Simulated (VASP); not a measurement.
# AsN with PBEsol + D3(BJ): from relaxation to properties, part 4 of 5

Wanted: the relaxed cell of AsN and its properties. The cell is invented: it takes the structure of a Materials Project entry for AsP (space group 160 there), with some of its atoms replaced by other elements, volume scaled by an estimate. It may not be a known or stable phase.

VASP 6.6.1; PBEsol with D3(BJ); plane waves and PAW (As, N); invented cell.

So far. Step 5 (Single point with fields (PBEsol + D3(BJ))): In this run the pressure is -0.07 GPa, small enough to go on. Step 6 (Bands along the symmetry lines (PBEsol + D3(BJ))): There is no gap at this level. The relaxed cell has a = 2.971, c = 10.656 Å (conventional setting).

## 7. Total and projected DOS (PBEsol + D3(BJ))

Here the states are counted by energy and projected on the atoms. The mesh is finer than in the run before.

The input, INCAR:

```
SYSTEM = AsN
PREC = Accurate
ENCUT = 520
EDIFF = 1E-06
NELM = 100
ISMEAR = -5
SIGMA = 0.05
LREAL = .FALSE.
ALGO = Normal
GGA = PS
IVDW = 12
NBANDS = 17
LORBIT = 11
LWAVE = .FALSE.
LCHARG = .FALSE.
NEDOS = 2001
```

The input, POSCAR:

```
AsN
1.0
    1.4856801421      0.8577579820      3.5519456232
   -1.4856801421      0.8577579820      3.5519456232
    0.0000000000     -1.7155159640      3.5519456232
As N
1 1
Direct
    0.2118819630      0.2118819630      0.2118819630
    0.7881180370      0.7881180370      0.7881180370
```

The input, KPOINTS:

```
Automatic mesh
0
Gamma
11 11 11
0 0 0
```

PAW data sets: As and N (PBE family, release 64).

The run is started by

```console
$ mpirun -np 1 vasp_std
```

The log of the run:

```text
[... set-up lines as in an earlier step ...]
 entering main loop
       N       E                     dE             d eps       ncg     rms          rms(c)
DAV:   1     0.258465148400E+02    0.25847E+02   -0.46387E+03  4980   0.522E+02
DAV:   2    -0.126655208517E+02   -0.38512E+02   -0.36833E+02  6725   0.124E+02
DAV:   3    -0.139208714619E+02   -0.12554E+01   -0.12520E+01  5797   0.202E+01
DAV:   4    -0.139240812752E+02   -0.32098E-02   -0.32096E-02  6449   0.116E+00
DAV:   5    -0.139240887949E+02   -0.75198E-05   -0.75197E-05  5907   0.521E-02    0.805E+00
DAV:   6    -0.126742871950E+02    0.12498E+01   -0.10736E+01  5717   0.117E+01    0.362E+00
DAV:   7    -0.125732169752E+02    0.10107E+00   -0.70866E-01  5317   0.383E+00    0.232E+00
DAV:   8    -0.125543532246E+02    0.18864E-01   -0.73935E-02  5942   0.148E+00    0.329E-01
DAV:   9    -0.125532447978E+02    0.11084E-02   -0.71633E-03  5456   0.373E-01    0.128E-01
DAV:  10    -0.125531940414E+02    0.50756E-04   -0.51786E-04  6038   0.122E-01    0.206E-02
DAV:  11    -0.125532139076E+02   -0.19866E-04   -0.30470E-05  5574   0.299E-02    0.141E-02
DAV:  12    -0.125532105361E+02    0.33714E-05   -0.25727E-06  5973   0.866E-03    0.305E-03
DAV:  13    -0.125532105573E+02   -0.21199E-07   -0.13192E-07  2740   0.193E-03
   1 F= -.13033393E+02 E0= -.13033393E+02  d E =0.000000E+00
 -----------------------------------------------------------------------------
|                                                                             |
|           W    W    AA    RRRRR   N    N  II  N    N   GGGG   !!!           |
|           W    W   A  A   R    R  NN   N  II  NN   N  G    G  !!!           |
|           W    W  A    A  R    R  N N  N  II  N N  N  G       !!!           |
|           W WW W  AAAAAA  RRRRR   N  N N  II  N  N N  G  GGG   !            |
|           WW  WW  A    A  R   R   N   NN  II  N   NN  G    G                |
|           W    W  A    A  R    R  N    N  II  N    N   GGGG   !!!           |
|                                                                             |
|     Tetrahedron method does not include variations of the Fermi             |
|     occupations, so forces and stress will be inaccurate. We suggest        |
|     using a different smearing scheme ISMEAR = 1 or 2 for metals in         |
|     relaxations.                                                            |
|                                                                             |
 -----------------------------------------------------------------------------
```

The job ended after 2 min (1 MPI rank of AMD EPYC 7R43, shared host; peak memory 0.19 GiB).

Parts of OUTCAR (step 7):

```text
   k-points           NKPTS =    146   k-points in BZ     NKDIM =    146   number of bands    NBANDS=     17

   NELECT =      10.0000    total number of electrons

 E-fermi :   6.2237

 k-point     1 :       0.0000    0.0000    0.0000
  band No.  band energies     occupation
      1     -13.2140      2.00000
      2      -1.5111      2.00000
      3       2.5297      2.00000
      4       3.1376      2.00000
      5       3.1376      2.00000
      6       8.2844      0.00000
      7      11.3753      0.00000
      8      11.3753      0.00000
      9      16.3802      0.00000
     10      19.1279      0.00000
    ...

 Edisp (eV)   -0.48018

  Total      -0.01133    -0.01133     0.04208     0.00000    -0.00000     0.00000
  in kB      -0.66833    -0.66833     2.48250     0.00000    -0.00000     0.00000
  external pressure =        0.38 kB  Pullay stress =        0.00 kB

 POSITION                                       TOTAL-FORCE (eV/Angst)
 -----------------------------------------------------------------------------------
      0.00000      0.00000      2.25778         0.000000      0.000000      0.007941
      0.00000      0.00000      8.39806         0.000000      0.000000     -0.007941
 -----------------------------------------------------------------------------------
    total drift:                               -0.000000      0.000009     -0.000138

  FREE ENERGIE OF THE ION-ELECTRON SYSTEM (eV)
  ---------------------------------------------------
  free  energy   TOTEN  =       -13.0333931603 eV

  energy  without entropy=      -13.0333931603  energy(sigma->0) =      -13.03339316

[... 6 parts as in an earlier step ...]

[... 10 further parts left out ...]
```

With tetrahedra the forces and stress of a metal are not exact derivatives of the energy.

This step gave:

```
irreducible k-points   : 146
Fermi energy           : 6.224 eV
pressure               : 0.03819 GPa
DOS at the Fermi level : 0.3232 states/eV/cell
```

The density of states has structure finer than the step of the table below, so its rows give means over 1 eV, whole bins alone (the curve runs from -12.0 to 7.99 eV). Peaks (eV: height): total -4.7: 1.82, 4.0: 2.44, 5.2: 2.31, 5.7: 2.21; N p -4.7: 0.708, 4.0: 0.464, 5.1: 0.462, 5.7: 0.615; As p -5.0: 0.324, 4.0: 0.680, 5.2: 0.924, 5.7: 0.694; As s -11.7: 0.712, -10.0: 0.298, -2.5: 0.0919, 4.0: 0.0994; N s -10.0: 0.180, -4.6: 0.0579, 2.6: 0.0638, 4.0: 0.103.

States under -12.0 eV and over 8.0 eV are left out. Density of states against energy, zero at the Fermi level; means over each step; values in states/eV/cell:

```
energy (eV)  total     N p    As p    As s      N s
        -11  0.546  0.0699  0.0245   0.222   0.0606
        -10  0.586  0.0518  0.0243   0.190    0.111
         -9  0.248  0.0199  0.0108  0.0755   0.0588
         -8  0.223  0.0423  0.0376  0.0272   0.0242
         -7  0.714   0.190   0.151  0.0213   0.0165
         -6  0.859   0.254   0.167  0.0304   0.0281
         -5   1.52   0.561   0.272  0.0301   0.0444
         -4  0.684   0.301   0.107  0.0101   0.0119
         -3  0.718   0.237   0.137  0.0461  0.00674
         -2  0.804   0.263   0.154  0.0637   0.0157
         -1  0.414   0.170  0.0611  0.0333  0.00976
          0  0.278   0.100  0.0305  0.0207  0.00916
          1  0.594   0.133  0.0980  0.0218   0.0223
          2   1.01   0.237   0.206  0.0497   0.0440
          3  0.294  0.0553  0.0740  0.0220   0.0161
          4   1.53   0.289   0.423  0.0553   0.0543
          5   1.73   0.363   0.609  0.0409   0.0234
          6  0.710   0.201   0.228  0.0222  0.00583
          7      0       0       0       0        0
```

The finer mesh and the other smearing move the Fermi level by -0.07 eV from the 8×8×8 run, one measure of the sampling error in the zero of the bands above. Of the states within 0.3 eV of the Fermi level, the largest shares in the PAW spheres are N p 37 %, As p 10 % and As s 8 %. The rest lies in smaller channels or between the spheres.

## 8. Elastic constants (PBEsol + D3(BJ))

IBRION = 6 with ISIF = 3 strains the cell both ways at fixed fractional positions, and adds the ions' share afterwards from the force constants. Stress converges slowly with the basis, so the cutoff is raised.

The input, INCAR:

```
SYSTEM = AsN
PREC = Accurate
ENCUT = 560
EDIFF = 1E-07
NELM = 100
ISMEAR = 1
SIGMA = 0.2
LREAL = .FALSE.
ALGO = Normal
GGA = PS
IVDW = 12
NBANDS = 11
LORBIT = 11
LWAVE = .FALSE.
LCHARG = .FALSE.
IBRION = 6
NFREE = 2
POTIM = 0.015
ISIF = 3
NSW = 1
```

POSCAR is that of step 7.

The input, KPOINTS:

```
Automatic mesh
0
Gamma
26 26 26
0 0 0
```

The run is started by

```console
$ mpirun -np 1 vasp_std
```

The log of the run:

```text
[... set-up lines as in an earlier step ...]
 entering main loop
       N       E                     dE             d eps       ncg     rms          rms(c)
DAV:   1     0.299828738507E+02    0.29983E+02   -0.52416E+03 36496   0.857E+02
DAV:   2    -0.122541710751E+02   -0.42237E+02   -0.40411E+02 48266   0.164E+02
DAV:   3    -0.139179039564E+02   -0.16637E+01   -0.16586E+01 44666   0.331E+01
DAV:   4    -0.139244027429E+02   -0.64988E-02   -0.64980E-02 40464   0.231E+00
[...]
DAV:  11    -0.125541706489E+02   -0.28440E-05   -0.40534E-05 43090   0.458E-02    0.112E-02
DAV:  12    -0.125541739889E+02   -0.33399E-05   -0.44445E-06 41354   0.177E-02    0.442E-03
DAV:  13    -0.125541739404E+02    0.48437E-07   -0.28212E-07 43217   0.421E-03
   1 F= -.13034357E+02 E0= -.13034255E+02  d E =-.303203E-03
 Found     4 degrees of freedom:
 Adding 6 more for cell shape distortion
 Finite differences POTIM= 0.01500 DOF=  10
 -----------------------------------------------------------------------------
|                     _     ____    _    _    _____     _                     |
|                    | |   |  _ \  | |  | |  / ____|   | |                    |
|                    | |   | |_) | | |  | | | |  __    | |                    |
|                    |_|   |  _ <  | |  | | | | |_ |   |_|                    |
|                     _    | |_) | | |__| | | |__| |    _                     |
|                    (_)   |____/   \____/   \_____|   (_)                    |
|                                                                             |
|                                                                             |
|     internal error in GENERATE_KPOINTS_TRANS: number of G-vector            |
|     changed in star 819 820                                                 |
|                                                                             |
|     If you are not a developer, you should not encounter this problem.      |
|     Please submit a bug report.                                             |
|                                                                             |
 -----------------------------------------------------------------------------

1
```

Run time: 14 min. Hardware: 1 MPI rank.

The run ended with an error.

VASP's message: “internal error in GENERATE_KPOINTS_TRANS: number of G-vector changed in star 819 820”. No number of this run is used.

## 9. Field gradients at the nuclei (PBEsol + D3(BJ))

Field gradients probe how far the charge around each nucleus departs from cubic symmetry; LASPH keeps the non-spherical terms inside the spheres.

The input, INCAR:

```
SYSTEM = AsN
PREC = Accurate
ENCUT = 520
EDIFF = 1E-07
NELM = 100
ISMEAR = 0
SIGMA = 0.05
LREAL = .FALSE.
ALGO = Normal
GGA = PS
IVDW = 12
NBANDS = 11
LORBIT = 11
LWAVE = .FALSE.
LCHARG = .FALSE.
LEFG = .TRUE.
LASPH = .TRUE.
```

POSCAR is that of step 8.

The input, KPOINTS:

```
Automatic mesh
0
Gamma
8 8 8
0 0 0
```

The run is started by

```console
$ mpirun -np 1 vasp_std
```

The log of the run:

```text
[... set-up lines as in an earlier step ...]
 entering main loop
       N       E                     dE             d eps       ncg     rms          rms(c)
[... 5 cycles as in an earlier step ...]
DAV:   6    -0.126743584459E+02    0.12497E+01   -0.11903E+01  1627   0.181E+01    0.360E+00
DAV:   7    -0.125812503972E+02    0.93108E-01   -0.78193E-01  1496   0.578E+00    0.232E+00
DAV:   8    -0.125640042710E+02    0.17246E-01   -0.10961E-01  1607   0.250E+00    0.437E-01
DAV:   9    -0.125609900009E+02    0.30143E-02   -0.17866E-02  1583   0.792E-01    0.142E-01
DAV:  10    -0.125610477559E+02   -0.57755E-04   -0.95471E-04  1655   0.244E-01    0.181E-02
DAV:  11    -0.125610525081E+02   -0.47522E-05   -0.18362E-05  1658   0.336E-02    0.969E-03
DAV:  12    -0.125610555962E+02   -0.30882E-05   -0.29481E-06  1640   0.146E-02    0.390E-03
DAV:  13    -0.125610555283E+02    0.67934E-07   -0.19858E-07  1646   0.350E-03
ion   1
     0.0000000    -0.0000000     0.0000000     2.2667028    -0.0000000    -0.0000030
     0.0000490    -0.0000000     0.0000000     2.2667028    -0.0000000    -0.0000030
     0.0000675    -0.0000000     0.0000000     2.2667028    -0.0000000    -0.0000030
     0.0000929    -0.0000000     0.0000000     2.2667028    -0.0000000    -0.0000030
     0.0001280    -0.0000000     0.0000000     2.2667027    -0.0000000    -0.0000030

     0.0000000    -0.0000000     0.0000005   131.3081214    -0.0000000    -0.0001424
     0.0000490    -0.0000000     0.0000005   131.3030751    -0.0000000    -0.0001423
     0.0000675    -0.0000000     0.0000005   131.3002427    -0.0000000    -0.0001423
     0.0000929    -0.0000000     0.0000005   131.2956505    -0.0000000    -0.0001423
     0.0001280    -0.0000000     0.0000005   131.2882427    -0.0000000    -0.0001423

ion   2
     0.0000000     0.0000000    -0.0000000    13.4961807    -0.0000000    -0.0000314
     0.0000281     0.0000000    -0.0000000    13.4961806    -0.0000000    -0.0000314
     0.0000381     0.0000000    -0.0000000    13.4961805    -0.0000000    -0.0000314
     0.0000517     0.0000000    -0.0000000    13.4961804    -0.0000000    -0.0000314
     0.0000701     0.0000000    -0.0000000    13.4961801    -0.0000000    -0.0000314

     0.0000000     0.0000000    -0.0000000    30.7748333    -0.0000000    -0.0000638
     0.0000281     0.0000000    -0.0000000    30.7748284    -0.0000000    -0.0000638
     0.0000381     0.0000000    -0.0000000    30.7748251    -0.0000000    -0.0000638
     0.0000517     0.0000000    -0.0000000    30.7748197    -0.0000000    -0.0000638
     0.0000701     0.0000000    -0.0000000    30.7748108    -0.0000000    -0.0000638

   1 F= -.13041238E+02 E0= -.13041002E+02  d E =-.473158E-03
```

It took 34 s on 1 MPI rank; peak memory 0.15 GiB.

Parts of OUTCAR (step 9):

```text
   NELECT =      10.0000    total number of electrons

 E-fermi :   6.2923

 k-point     1 :       0.0000    0.0000    0.0000
  band No.  band energies     occupation
      1     -13.2115      2.00000
      2      -1.5192      2.00000
      3       2.5242      2.00000
      4       3.1373      2.00000
      5       3.1373      2.00000
      6       8.2963      0.00000
      7      11.3815      0.00000
      8      11.3815      0.00000
      9      16.3746      0.00000
     10      19.1276      0.00000
    ...

 Edisp (eV)   -0.48018

  Total      -0.02241    -0.02241    -0.00374     0.00000     0.00000     0.00000
  in kB      -1.32216    -1.32216    -0.22083     0.00000     0.00000     0.00000
  external pressure =       -0.96 kB  Pullay stress =        0.00 kB

 POSITION                                       TOTAL-FORCE (eV/Angst)
 -----------------------------------------------------------------------------------
      0.00000      0.00000      2.25778         0.000000     -0.000000     -0.011267
      0.00000      0.00000      8.39806         0.000000      0.000000      0.011267
 -----------------------------------------------------------------------------------
    total drift:                               -0.000000      0.000009     -0.000256

  FREE ENERGIE OF THE ION-ELECTRON SYSTEM (eV)
  ---------------------------------------------------
  free  energy   TOTEN  =       -13.0412381313 eV

  energy  without entropy=      -13.0407649732  energy(sigma->0) =      -13.04100155

 Electric field gradients after diagonalization (V/A^2)
 (convention: |V_zz| > |V_xx| > |V_yy|)
----------------------------------------------------------------------
 ion       V_xx      V_yy      V_zz     asymmetry (V_yy - V_xx)/ V_zz
----------------------------------------------------------------------
   1      82.969    82.969  -165.938       0.000
   2      19.088    19.088   -38.176       0.000
----------------------------------------------------------------------

[... 8 parts as in an earlier step ...]

[... 9 further parts left out ...]
```

Numbers from this step:

- bands: 11
- irreducible k-points: 65
- free energy (TOTEN): -13.04 eV
- energy at zero smearing: -13.04 eV
- Fermi energy: 6.292 eV
- pressure: -0.09551 GPa

Electric field gradients, by row:

```
atom  Vxx (V/Å²)  Vyy (V/Å²)  Vzz (V/Å²)  asymmetry
 As1       82.97       82.97      -165.9          0
  N2       19.09       19.09      -38.18          0
```

The largest gradient, -165.94 V/Å², sits on As1; times the quadrupole moment of a nucleus that has one, it gives the coupling that NMR and NQR see.

## Getting the failed run to converge

The elastic run in step 8 stopped with an error:

```text
|     internal error in GENERATE_KPOINTS_TRANS: number of G-vector            |
|     changed in star 819 820                                                 |
|     If you are not a developer, you should not encounter this problem.      |
|     Please submit a bug report.                                             |
```

The new tries, beside the failed run:

| run | outcome | wall time |
| --- | --- | --- |
| first run | stopped with an error | 14 min |
| symmetry off | converged | 2.4 h |

The first run was on 1 MPI rank of AMD EPYC 7R43 (Zen 3), shared host. The rerun used another build of VASP 6.6.1, on 4 MPI ranks of AMD EPYC (Zen 3) in a virtual machine, shared host. The input that worked differs from the first in these lines:

```diff
+KPAR = 1
+ISYM = 0
```

VASP rounds the bands to 12 for these ranks. Started by `mpirun -np 4 vasp_std`, it ends with:

```text
DAV:   5    -0.125529372892E+02    0.10962E-06   -0.30711E-05228556   0.427E-02    0.129E-02
DAV:   6    -0.125529367382E+02    0.55094E-06   -0.25440E-06253748   0.117E-02    0.261E-03
DAV:   7    -0.125529367636E+02   -0.25408E-07   -0.24213E-07200888   0.356E-03
  25 F= -.13033081E+02 E0= -.13032991E+02  d E =-.268171E-03
 Finite differences progress:
  Degree of freedom:  12/ 12
  Displacement:        2/  2
  Total:              24/ 24
```

Among its results: C11 239.8 GPa; C12 73.8 GPa; C44 19.3 GPa; highest mode 579.0 cm⁻¹.

[end of part 4 of 5]

[Lines on the potential files, build, host, timing and source positions are cut from VASP's logs without a mark.]

[Logs are printed without paths, hosts, clocks, repeated set-up lines and the standing remarks that a program may print on its own settings, such as how far it seeks lower states.]

[Hosts, paths, dates, database ids (printed as entryN), source tags and the programs' standing remarks are cut or masked in the printed files.]

[A measured line is paired with the nearest computed mode of its activity, which favours agreement.]
